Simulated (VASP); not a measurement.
A run of VASP 6.6.1:

Contents of INCAR:

```
PREC     = Accurate       # precision mode
ENCUT    = 520            # plane-wave cutoff, eV
EDIFF    = 1E-8           # SCF threshold, eV
ISMEAR   = 0              # smearing method
SIGMA    = 0.01           # smearing width, eV
LREAL    = F              # projectors in reciprocal space
LASPH    = T              # aspherical terms in the spheres
NELM     = 100            # most SCF steps
ALGO     = Normal         # electronic algorithm
ISIF     = 2              # what is computed and relaxed
LWAVE    = F              # write WAVECAR
LCHARG   = T              # write CHGCAR
LDIPOL   = T            
IDIPOL   = 3            
DIPOL    = 0.5 0.5 0.304
GGA      = PE             # functional
IBRION   = 8              # ionic algorithm
NSW      = 1              # ionic steps
```

The input KPOINTS:

```
Automatic mesh
0
Gamma
  6 6 1
```

The input POSCAR:

```
KBr
1.0
    4.5668949718      0.0000000000      0.0000000000
    0.0000000000      4.5668949718      0.0000000000
    0.0000000000      0.0000000000     26.3069184000
K Br
1 1
Direct
    0.5000000000      0.5000000000      0.3041112694
    0.0000000000      0.0000000000      0.3040937570
```

Potentials or basis: VASP PAW PBE potentials, release 64 (K_sv, Br).

Command:

```console
$ cat potpaw_PBE.64/K_sv/POTCAR potpaw_PBE.64/Br/POTCAR > POTCAR
$ mpirun -np 1 vasp_std > vasp.out
```

Hardware: 1 thread of Intel(R) Xeon(R) 6975P-C (Granite Rapids), on a shared host.

Q: Estimate the wall time of this run.

A: Run time: 14 min on 1 thread of Intel(R) Xeon(R) 6975P-C (Granite Rapids), on a shared host, peak memory 0.99 GiB. Counts: scf iterations 103, k points 10.

Follow-up:

There is a fault in the input of the VASP run above. The input combines linear response with the dipole correction (LDIPOL). VASP 6.6.1 accepts that, but its response along the slab's normal is then wrong, which can show as a false mode. The response step should run without the correction, or use finite differences.

The run was repeated with LDIPOL, IDIPOL and DIPOL removed from the response step, and nothing else changed.

|  | first run | second run |
| --- | --- | --- |
| lowest mode of the calculated cell (cm⁻¹) | -4 | 0 |
| highest mode of the calculated cell (cm⁻¹) | 130 | 130 |

A negative frequency stands for an imaginary one. Here the changes are small in absolute terms, which could only be known by checking.

Both runs used VASP 6.6.1, the later one in a build with local bug fixes that don't change this comparison. The second took 17 min on one core of an Intel Xeon Platinum 8375C, on a shared host.
